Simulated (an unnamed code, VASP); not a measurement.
## Mo2N: VASP beside the unnamed code

Wanted: the spread between two codes on one cell, functional and k mesh. The cell is taken from a series of runs on this material, whose earlier steps may have relaxed, scaled, displaced or heated it; both programs get it as it stands.

Main program and level: unnamed code; plane waves, with VASP 6.6.1 beside it; PBE.

**1. The structure**

The cell holds 3 atoms: 1 N and 2 Mo. Its edges and angles: a = 2.801 Å, b = 2.780 Å, c = 28.600 Å, α = 90.0°, β = 90.0°, γ = 120.2°. Vacuum lies along c.

**2. VASP: zone-centre phonons, PBE**

Second derivatives magnify differences that forces hide, and they need a tight electronic threshold.

Lines of VASP's logs that name or quote its potential files are left out.

INCAR reads:

```
SYSTEM = Mo2N
PREC = Accurate
ENCUT = 600
EDIFF = 1E-08
NELM = 120
ISMEAR = 1
SIGMA = 0.2
LREAL = .FALSE.
ALGO = Normal
GGA = PE
NBANDS = 22
LASPH = .TRUE.
LORBIT = 11
LWAVE = .FALSE.
LCHARG = .FALSE.
ISIF = 2
LDIPOL = .TRUE.
IDIPOL = 3
DIPOL = 0.5 0.5 0.35
LVHAR = .TRUE.
IBRION = 8
GGA_COMPAT = .FALSE.
NELMDL = -8
KPAR = 2
```

POSCAR reads:

```
Mo2N
1.0
    2.8011454422      0.0000000000      0.0000000000
   -1.4005727211      2.4016044815      0.0000000000
    0.0000000000      0.0000000000     28.6000000000
N Mo
1 2
Direct
    0.0000000000      0.0000000000      0.3496503497
    0.3346709575      0.6693419150      0.3987647332
    0.6653290425      0.3306580850      0.3005359661
```

KPOINTS reads:

```
Automatic mesh
0
Gamma
18 18 1
0 0 0
```

PAW data sets: N and Mo_sv (PBE family, release 64).

On the command line:

```
$ mpirun -np 2 vasp_std
```

Numbers of over 12 decimals in the logs are rounded to 6 here.

Output:

```text
[banner, memory and clock lines left out]
running    2 mpi-ranks, on    1 nodes
 distrk:  each k-point on    1 cores,    2 groups
 distr:  one band on    1 cores,    1 groups

 POSCAR found type information on POSCAR N Mo
 POSCAR found :  2 types and       3 ions
 LDA part: xc-table for (Slater+PW92), standard interpolation
 POSCAR, INCAR and KPOINTS ok, starting setup
 FFT: planning ... GRIDC
 FFT: planning ... GRID_SOFT
 FFT: planning ... GRID
 WAVECAR not read
 entering main loop
       N       E                     dE             d eps       ncg     rms          rms(c)
DAV:   1     0.314132361391E+03    0.31413E+03   -0.19806E+04  5372   0.135E+03
DAV:   2    -0.124627007152E+02   -0.32660E+03   -0.31542E+03  5146   0.359E+02
DAV:   3    -0.311089776806E+02   -0.18646E+02   -0.17834E+02  5116   0.772E+01
DAV:   4    -0.317638762473E+02   -0.65490E+00   -0.63603E+00  5032   0.128E+01
DAV:   5    -0.317824091518E+02   -0.18533E-01   -0.18482E-01  5104   0.186E+00
DAV:   6    -0.317831565372E+02   -0.74739E-03   -0.74717E-03  5348   0.292E-01
DAV:   7    -0.317831642463E+02   -0.77092E-05   -0.77089E-05  5108   0.307E-02
DAV:   8    -0.317831644135E+02   -0.16712E-06   -0.16713E-06  5256   0.442E-03    0.291E+01
DAV:   9    -0.285553860823E+02    0.32278E+01   -0.21963E+01  4672   0.319E+01    0.830E+00
DAV:  10    -0.282009135743E+02    0.35447E+00   -0.39234E+00  4622   0.124E+01    0.665E+00
DAV:  11    -0.280380077313E+02    0.16291E+00   -0.84524E-01  4706   0.674E+00    0.542E-01
DAV:  12    -0.280356731652E+02    0.23346E-02   -0.36846E-02  4520   0.159E+00    0.245E-01
DAV:  13    -0.280348935181E+02    0.77965E-03   -0.26407E-03  5256   0.394E-01    0.811E-02
DAV:  14    -0.280346613081E+02    0.23221E-03   -0.46972E-04  4958   0.150E-01    0.452E-02
[...]
DAV:  22    -0.280348255664E+02   -0.13849E-04   -0.84500E-07  3570   0.255E-03    0.374E-04
DAV:  23    -0.280348303718E+02   -0.48053E-05   -0.14497E-07  3514   0.112E-03    0.203E-04
DAV:  24    -0.280348337692E+02   -0.33974E-05   -0.12061E-07  3440   0.603E-04    0.110E-04
DAV:  25    -0.280348347735E+02   -0.10043E-05   -0.35993E-08  3160   0.367E-04    0.633E-05
DAV:  26    -0.280348349583E+02   -0.18477E-06   -0.36227E-09  2832   0.159E-04    0.210E-05
DAV:  27    -0.280348350034E+02   -0.45111E-07   -0.53802E-10  2614   0.792E-05    0.553E-06
DAV:  28    -0.280348350157E+02   -0.12282E-07   -0.48162E-11  2554   0.452E-05    0.509E-06
DAV:  29    -0.280348350197E+02   -0.40445E-08    0.17025E-10  2302   0.268E-05
   1 F= -.28034835E+02 E0= -.28034528E+02  d E =-.921461E-03
 Linear response reoptimize wavefunctions to high precision
DAV:   1    -0.280348350207E+02   -0.93132E-09    0.24008E-10  2428   0.155E-05
DAV:   2    -0.280348350207E+02   -0.25466E-10    0.25349E-10  2128   0.579E-06
 Linear response DOF=           6
 Linear response progress:
  Degree of freedom:   1/  6
       N       E                     dE             d eps       ncg     rms          rms(c)
RMM:   1    -0.238204314953E+00   -0.23820E+00    0.36245E-02  8484   0.231E+00
RMM:   2    -0.224453849106E+00    0.13750E-01   -0.19253E-02  6338   0.585E-01    0.256E-01
RMM:   3    -0.225651570563E+00   -0.11977E-02   -0.31450E-03  6912   0.203E-01    0.136E-01
RMM:   4    -0.227213619501E+00   -0.15620E-02   -0.70023E-04  6610   0.129E-01    0.268E-02
RMM:   5    -0.227256716746E+00   -0.43097E-04   -0.59604E-05  7553   0.335E-02    0.625E-03
RMM:   6    -0.227214226415E+00    0.42490E-04   -0.51742E-06  7297   0.817E-03    0.196E-03
RMM:   7    -0.227211350750E+00    0.28757E-05   -0.72401E-07  7074   0.270E-03    0.470E-04
RMM:   8    -0.227217706464E+00   -0.63557E-05   -0.30815E-08  7747   0.967E-04    0.157E-04
RMM:   9    -0.227217573272E+00    0.13319E-06   -0.69801E-08  7618   0.239E-04    0.355E-05
RMM:  10    -0.227217381217E+00    0.19205E-06   -0.38629E-08  7834   0.719E-05    0.136E-05
RMM:  11    -0.227217324489E+00    0.56728E-07   -0.17526E-08  7320   0.277E-05    0.478E-06
RMM:  12    -0.227217320661E+00    0.38287E-08   -0.97369E-09  7245   0.102E-05    0.176E-06
 first order change of Fermi-energy   0.69862E-02
 force on displaced ion       1 direction 1 :  -3.608   0.000   0.000
 Linear response progress:
  Degree of freedom:   2/  6
       N       E                     dE             d eps       ncg     rms          rms(c)
[...]
RMM:   6    -0.269414059036E+00    0.59849E-03   -0.81349E-04  5760   0.170E-01    0.174E-02
RMM:   7    -0.269384566786E+00    0.29492E-04   -0.11397E-04  7269   0.449E-02    0.961E-03
RMM:   8    -0.269357882724E+00    0.26684E-04   -0.27445E-06  6772   0.118E-02    0.370E-03
RMM:   9    -0.269383933438E+00   -0.26051E-04   -0.23575E-06  7586   0.457E-03    0.197E-03
RMM:  10    -0.269401547064E+00   -0.17614E-04   -0.11306E-06  6426   0.325E-03    0.837E-04
RMM:  11    -0.269406942237E+00   -0.53952E-05   -0.10294E-06  6721   0.198E-03    0.459E-04
RMM:  12    -0.269407868211E+00   -0.92597E-06   -0.42745E-07  7464   0.106E-03    0.293E-04
RMM:  13    -0.269405117811E+00    0.27504E-05   -0.36177E-07  7162   0.740E-04    0.251E-04
RMM:  14    -0.269401352619E+00    0.37652E-05   -0.26456E-07  7246   0.542E-04    0.127E-04
RMM:  15    -0.269399855912E+00    0.14967E-05   -0.23473E-07  7202   0.410E-04    0.420E-05
[...]
RMM:   4    -0.529181653964E+00    0.16574E-02   -0.17541E-03 15403   0.230E-01    0.414E-02
RMM:   5    -0.528938646601E+00    0.24301E-03   -0.32558E-04 16641   0.797E-02    0.153E-02
RMM:   6    -0.528985813683E+00   -0.47167E-04   -0.33194E-04 14923   0.344E-02    0.154E-02
RMM:   7    -0.529075188838E+00   -0.89375E-04   -0.36022E-04 14202   0.209E-02    0.333E-03
RMM:   8    -0.529182371808E+00   -0.10718E-03   -0.24557E-04 13975   0.135E-02    0.153E-03
RMM:   9    -0.529180199401E+00    0.21724E-05   -0.13989E-04 15131   0.632E-03    0.250E-04
RMM:  10    -0.529178046953E+00    0.21524E-05   -0.96206E-05 16167   0.337E-03    0.152E-04
RMM:  11    -0.529177858884E+00    0.18807E-06   -0.61754E-05 16116   0.198E-03    0.134E-04
RMM:  12    -0.529179707891E+00   -0.18490E-05   -0.41725E-05 15160   0.137E-03    0.684E-05
RMM:  13    -0.529181230621E+00   -0.15227E-05   -0.25747E-05 15628   0.898E-04    0.338E-05
RMM:  14    -0.529182360943E+00   -0.11303E-05   -0.16951E-05 15508   0.596E-04    0.106E-05
RMM:  15    -0.529182425728E+00   -0.64785E-07   -0.11105E-05 17321   0.373E-04    0.116E-05
RMM:  16    -0.529182736660E+00   -0.31093E-06   -0.73306E-06 15289   0.259E-04    0.422E-06
RMM:  17    -0.529182828609E+00   -0.91949E-07   -0.49044E-06 17195   0.171E-04    0.437E-06
RMM:  18    -0.529183096062E+00   -0.26745E-06   -0.32339E-06 14844   0.130E-04    0.795E-06
RMM:  19    -0.529182754551E+00    0.34151E-06   -0.21304E-06 13262   0.985E-05    0.137E-05
RMM:  20    -0.529182772006E+00   -0.17455E-07   -0.15742E-06 14922   0.570E-05    0.153E-05
RMM:  21    -0.529182800671E+00   -0.28665E-07   -0.10695E-06 11614   0.386E-05    0.160E-05
RMM:  22    -0.529182834744E+00   -0.34073E-07   -0.71349E-07 12900   0.286E-05    0.155E-05
 first order change of Fermi-energy  -0.40365E-02
 force on displaced ion       2 direction 1 :  -3.529   0.033   0.010
 Linear response progress:
  Degree of freedom:   5/  6
       N       E                     dE             d eps       ncg     rms          rms(c)
RMM:   1    -0.730121574705E+00   -0.73012E+00    0.37292E+00  4203   0.206E+01
RMM:   2    -0.530666790037E+00    0.19945E+00   -0.29964E-01  5852   0.380E+00    0.202E-01
RMM:   3    -0.528656980302E+00    0.20098E-02   -0.12096E-02  7845   0.628E-01    0.110E-01
RMM:   4    -0.527002782048E+00    0.16542E-02   -0.20320E-03  8487   0.235E-01    0.429E-02
RMM:   5    -0.526752435298E+00    0.25035E-03   -0.30619E-04  9108   0.777E-02    0.983E-03
RMM:   6    -0.526846096962E+00   -0.93662E-04   -0.84680E-05  8078   0.308E-02    0.185E-02
RMM:   7    -0.526884480197E+00   -0.38383E-04   -0.39062E-05  7702   0.180E-02    0.365E-03
RMM:   8    -0.526927091334E+00   -0.42611E-04   -0.18408E-05  7987   0.887E-03    0.240E-03
RMM:   9    -0.526999391587E+00   -0.72300E-04   -0.15171E-05  7426   0.677E-03    0.947E-04
RMM:  10    -0.526985060436E+00    0.14331E-04   -0.83055E-06  7653   0.339E-03    0.153E-04
RMM:  11    -0.526985932196E+00   -0.87176E-06   -0.58504E-06  8944   0.162E-03    0.128E-04
RMM:  12    -0.526985844810E+00    0.87386E-07   -0.34430E-06  8265   0.944E-04    0.805E-05
RMM:  13    -0.526987188890E+00   -0.13441E-05   -0.21742E-06  8124   0.666E-04    0.371E-05
RMM:  14    -0.526987701826E+00   -0.51294E-06   -0.99017E-07  9096   0.415E-04    0.210E-05
[...]
RMM:  21    -0.526988340526E+00    0.10465E-07   -0.41503E-08  6742   0.288E-05    0.201E-05
RMM:  22    -0.526988408391E+00   -0.67865E-07   -0.19452E-08  9409   0.257E-05    0.145E-05
RMM:  23    -0.526988502333E+00   -0.93942E-07   -0.21352E-08 10332   0.218E-05    0.810E-06
RMM:  24    -0.526988620170E+00   -0.11784E-06   -0.22212E-08 10420   0.191E-05    0.167E-06
RMM:  25    -0.526988649933E+00   -0.29763E-07   -0.87105E-09  8580   0.989E-06    0.116E-06
RMM:  26    -0.526988623720E+00    0.26213E-07   -0.32042E-09  6286   0.687E-06    0.124E-06
RMM:  27    -0.526988602451E+00    0.21269E-07   -0.35931E-09  6470   0.566E-06    0.234E-06
RMM:  28    -0.526988608485E+00   -0.60340E-08   -0.97149E-10  4057   0.367E-06    0.171E-06
 first order change of Fermi-energy  -0.11847E-01
 force on displaced ion       2 direction 2 :  -0.000  -3.682  -0.125
 Linear response progress:
  Degree of freedom:   6/  6
       N       E                     dE             d eps       ncg     rms          rms(c)
RMM:   1    -0.123352753225E+01   -0.12335E+01    0.37908E+00  5232   0.206E+01
RMM:   2    -0.106471755311E+01    0.16881E+00   -0.80681E-01  5909   0.416E+00    0.230E+00
RMM:   3    -0.494532021164E+01   -0.38806E+01   -0.25119E+00  8130   0.661E+00    0.110E+01
RMM:   4    -0.796023084672E+00    0.41493E+01   -0.15829E+00  8456   0.525E+00    0.610E-01
RMM:   5    -0.784266817189E+00    0.11756E-01   -0.57886E-02  7969   0.110E+00    0.171E-01
RMM:   6    -0.785189148589E+00   -0.92233E-03   -0.68371E-03  8607   0.356E-01    0.670E-02
RMM:   7    -0.785720445822E+00   -0.53130E-03   -0.18692E-03  8340   0.141E-01    0.436E-02
RMM:   8    -0.785882034770E+00   -0.16159E-03   -0.45501E-04  8588   0.716E-02    0.165E-02
RMM:   9    -0.785997021482E+00   -0.11499E-03   -0.85301E-05  8338   0.339E-02    0.905E-03
RMM:  10    -0.786153514831E+00   -0.15649E-03   -0.47774E-05  7949   0.210E-02    0.427E-03
RMM:  11    -0.786185778266E+00   -0.32263E-04    0.21571E-06  8653   0.112E-02    0.191E-03
RMM:  12    -0.786222493046E+00   -0.36715E-04    0.29570E-06  7385   0.848E-03    0.111E-03
RMM:  13    -0.786227953769E+00   -0.54607E-05    0.34399E-06  8124   0.480E-03    0.614E-04
RMM:  14    -0.786215893608E+00    0.12060E-04    0.30030E-06  7580   0.318E-03    0.727E-04
[...]
RMM:  22    -0.786187803546E+00   -0.15305E-05   -0.37289E-08  7823   0.126E-04    0.174E-05
RMM:  23    -0.786188892447E+00   -0.10889E-05    0.28962E-08  7609   0.887E-05    0.905E-06
RMM:  24    -0.786189168619E+00   -0.27617E-06   -0.40065E-08  7785   0.548E-05    0.180E-06
RMM:  25    -0.786189269758E+00   -0.10114E-06   -0.53371E-08  7305   0.330E-05    0.230E-06
RMM:  26    -0.786189207560E+00    0.62197E-07   -0.30070E-08  7578   0.216E-05    0.141E-06
RMM:  27    -0.786189166419E+00    0.41141E-07   -0.24052E-08  7964   0.143E-05    0.488E-07
RMM:  28    -0.786189147386E+00    0.19033E-07   -0.26927E-08  7165   0.972E-06    0.191E-07
RMM:  29    -0.786189141710E+00    0.56762E-08   -0.21472E-08  4377   0.683E-06    0.204E-07
 first order change of Fermi-energy  -0.44897E+00
 force on displaced ion       2 direction 3 :  -0.000  -0.111 -43.497
 Linear response finished
```

From OUTCAR (step 2):

```text
ion  position               nearest neighbor table
   1  0.000  0.000  0.350-   2 2.13   3 2.13   2 2.14   2 2.14   3 2.14   3 2.14
   2  0.335  0.669  0.399-   1 2.13   1 2.14   1 2.14   3 3.23   3 3.24   3 3.24
   3  0.665  0.331  0.301-   1 2.13   1 2.14   1 2.14   2 3.23   2 3.24   2 3.24

  LATTYP: Found a base centered orthorhombic cell.
 ALAT       =     2.8011454422
 B/A-ratio  =     1.7147302995
 C/A-ratio  =    10.2101088966

 Subroutine GETGRP returns: Found  4 space group operations
 (whereof  2 operations were pure point group operations)

The static configuration has the point symmetry C_1h.
 The point group associated with its full space group is C_2h.

 Found     91 irreducible k-points:

   k-points           NKPTS =     91   k-points in BZ     NKDIM =     91   number of bands    NBANDS=     22

   dimension x,y,z NGX =    24 NGY =   24 NGZ =  240
   dimension x,y,z NGXF=    48 NGYF=   48 NGZF=  480

   ENCUT  =  600.0 eV  44.10 Ry    6.64 a.u.   5.59  5.55 57.12*2*pi/ulx,y,z

   NELECT =      33.0000    total number of electrons

 k-points in reciprocal lattice and weights: Automatic mesh
   0.00000000  0.00000000  0.00000000       0.003
   0.05555556  0.00000000  0.00000000       0.012
   0.11111111  0.00000000  0.00000000       0.012
   0.16666667  0.00000000  0.00000000       0.012
   0.22222222  0.00000000  0.00000000       0.012
   0.27777778  0.00000000  0.00000000       0.012
   0.33333333  0.00000000  0.00000000       0.012
   0.38888889  0.00000000  0.00000000       0.012
   0.44444444  0.00000000  0.00000000       0.012
[...]
0.11111111  0.44444444  0.00000000       0.006
   0.00000000  0.50000000  0.00000000       0.003

 dipolmoment           0.000000      0.000000      0.000000 electrons x Angstroem

 average (electrostatic) potential at core
       1 -72.1766       2 -83.8398       3 -83.8398

  Total        0.2089073      0.6863190      0.0592407      0.0000000      0.0004906      0.0000000
  in kB        1.7396466      5.7152259      0.4933191      0.0000000      0.0040850      0.0000000
  external PRESSURE =       2.6493972 kB  Pullay stress =       0.0000000 kB

  energy-cutoff  :      600.00
  volume of cell :      192.40
      direct lattice vectors                 reciprocal lattice vectors
     2.801145442  0.000000000  0.000000000     0.356996815  0.208194148  0.000000000
    -1.400572721  2.401604482  0.000000000     0.000000000  0.416388297  0.000000000
     0.000000000  0.000000000 28.600000000     0.000000000  0.000000000  0.034965035

 POSITION                                       TOTAL-FORCE (eV/Angst)
 -----------------------------------------------------------------------------------
      0.00000      0.00000     10.00000         0.000000      0.000000     -0.000000
      0.00000      1.60749     11.40467         0.000000      0.000196      0.043433
      1.40057      0.79411      8.59533         0.000000     -0.000196     -0.043433
 -----------------------------------------------------------------------------------
    total drift:                               -0.000000     -0.000000      0.000026

 Eigenvectors and eigenvalues of the dynamical matrix
 ----------------------------------------------------

   1 f  =   20.064441 THz   126.068601 2PiTHz  669.277712 cm-1    82.979823 meV
             X         Y         Z           dx          dy          dz
      0.000000  0.000000 10.000000     0.000000    0.002086    0.535814
      0.000000  1.607495 11.404671     0.000000   -0.000530   -0.597034
      1.400573  0.794110  8.595329    -0.000000   -0.000530   -0.597034

   2 f  =    8.272699 THz    51.978903 2PiTHz  275.947549 cm-1    34.213120 meV
             X         Y         Z           dx          dy          dz
      0.000000  0.000000 10.000000    -0.000000    0.965856    0.000073
      0.000000  1.607495 11.404671     0.000000   -0.183187    0.001883
      1.400573  0.794110  8.595329     0.000000   -0.183187    0.001883

   3 f  =    8.220912 THz    51.653514 2PiTHz  274.220110 cm-1    33.998945 meV
             X         Y         Z           dx          dy          dz
      0.000000  0.000000 10.000000     0.965330    0.000000   -0.000000
      0.000000  1.607495 11.404671    -0.184579   -0.000000   -0.000000
      1.400573  0.794110  8.595329    -0.184579   -0.000000    0.000000

   4 f  =    5.618496 THz    35.302049 2PiTHz  187.412841 cm-1    23.236220 meV
             X         Y         Z           dx          dy          dz
      0.000000  0.000000 10.000000     0.000000   -0.000000   -0.000000
      0.000000  1.607495 11.404671    -0.000000    0.020241    0.706817
      1.400573  0.794110  8.595329     0.000000   -0.020241   -0.706817

   5 f  =    3.761889 THz    23.636643 2PiTHz  125.483096 cm-1    15.557914 meV
             X         Y         Z           dx          dy          dz
      0.000000  0.000000 10.000000    -0.000000    0.000000   -0.000000
      0.000000  1.607495 11.404671     0.000000    0.706817   -0.020241
      1.400573  0.794110  8.595329    -0.000000   -0.706817    0.020241

   6 f  =    3.657148 THz    22.978540 2PiTHz  121.989333 cm-1    15.124743 meV
             X         Y         Z           dx          dy          dz
      0.000000  0.000000 10.000000    -0.000000   -0.000000    0.000000
      0.000000  1.607495 11.404671     0.707107   -0.000000    0.000000
      1.400573  0.794110  8.595329    -0.707107    0.000000   -0.000000

   7 f/i=    0.002179 THz     0.013692 2PiTHz    0.072689 cm-1     0.009012 meV
             X         Y         Z           dx          dy          dz
      0.000000  0.000000 10.000000     0.261034    0.000000   -0.000000
      0.000000  1.607495 11.404671     0.682591    0.000000   -0.000000
      1.400573  0.794110  8.595329     0.682591    0.000000   -0.000000

   8 f/i=    0.014654 THz     0.092074 2PiTHz    0.488808 cm-1     0.060604 meV
             X         Y         Z           dx          dy          dz
      0.000000  0.000000 10.000000    -0.000000    0.259068   -0.000071
      0.000000  1.607495 11.404671    -0.000000    0.682966   -0.000186
      1.400573  0.794110  8.595329    -0.000000    0.682966   -0.000186

   9 f/i=   18.375764 THz   115.458330 2PiTHz  612.949507 cm-1    75.996019 meV
             X         Y         Z           dx          dy          dz
      0.000000  0.000000 10.000000     0.000000    0.001386   -0.844336
      0.000000  1.607495 11.404671     0.000000   -0.000409   -0.378876
      1.400573  0.794110  8.595329     0.000000   -0.000409   -0.378876

 ELASTIC MODULI CONTR FROM IONIC RELAXATION (kBar)
 Direction    XX          YY          ZZ          XY          YZ          ZX
 --------------------------------------------------------------------------------
 XX        -389.5017   -268.8511   -341.7246      0.0000     46.6366     -0.0000
 YY        -268.8511   -279.7608   -290.0168      0.0000    -50.9946     -0.0000
 ZZ        -341.7246   -290.0168   -330.9321      0.0000     -6.9026     -0.0000
 XY           0.0000      0.0000      0.0000    -23.2311      0.0000     54.0579
 YZ          46.6366    -50.9946     -6.9026      0.0000    -79.0517     -0.0000
 ZX          -0.0000     -0.0000     -0.0000     54.0579     -0.0000   -125.7904
 --------------------------------------------------------------------------------

 vacuum level on the upper side and lower side of the slab         3.410         3.410
```

This run has no spin polarisation, so a moment on Mo, if there is one, isn't seen. Its electron count is odd, so without a moment it is a metal by construction. Energies printed during the response cycles are not total energies of the cell.

**Correction: the dipole correction in a response run**

The input of VASP's phonon run in step 2 combines linear response (IBRION = 8) with the dipole correction (LDIPOL). VASP doesn't warn of that, but in this version the combination can spoil the modes that move atoms along the normal. The modes show it: a free slab can be moved in any direction at no cost, so three of them must be zero, yet only two lie within 10 cm⁻¹ of zero.

The rerun leaves the dipole correction out. Changes to INCAR:

```diff
-LDIPOL = .TRUE.
-IDIPOL = 3
-DIPOL = 0.5 0.5 0.35
-LVHAR = .TRUE.
-KPAR = 2
+KPAR = 16
```

KPAR shares the k points among the ranks. Before and after:

| run | LDIPOL |
| --- | --- |
| first run | on |
| rerun | off |
| finite displacements | on |

The modes in cm⁻¹, with imaginary ones negative and each column sorted, so that a row need not be the same vibration throughout:

| no. | first run | rerun | finite displacements |
| --- | --- | --- | --- |
| 1 | -612.9 | -0.6 | -0.1 |
| 2 | -0.5 | -0.2 | -0.1 |
| 3 | -0.1 | 0.0 | 0.0 |
| 4 | 122.0 | 121.9 | 121.8 |
| 5 | 125.5 | 125.5 | 125.2 |
| 6 | 187.4 | 188.1 | 186.9 |
| 7 | 274.2 | 274.2 | 272.7 |
| 8 | 275.9 | 275.9 | 275.4 |
| 9 | 669.3 | 586.5 | 586.6 |

Finite displacements (IBRION = 6) are an independent check, and do work with the dipole correction. Row by row, the rerun and that check differ by at most 1.5 cm⁻¹. The first run was on 2 MPI ranks of AMD EPYC 7R43 (Zen 3), shared host. The new runs used another build of VASP 6.6.1, on 16 MPI ranks of AMD EPYC (Zen 3) in a virtual machine, shared host.

Row by row, the first run and the rerun differ most at no. 1 (-612.9 against -0.6 cm⁻¹) and no. 9 (669.3 against 586.5 cm⁻¹). These values supersede the first ones. Other numbers and conclusions above still rest on the first settings, and may be off too.

[end of part 1 of 2]

[Lines on the potential files, build, host, timing and source positions are cut from VASP's logs without a mark.]

[Logs are printed without paths, hosts, clocks, repeated set-up lines and the standing remarks that a program may print on its own settings, such as how far it seeks lower states.]

[Hosts, paths, dates, database ids (printed as entryN), source tags and the programs' standing remarks are cut or masked in the printed files.]

[VASP runs that did not converge can be left out without a line of their own.]
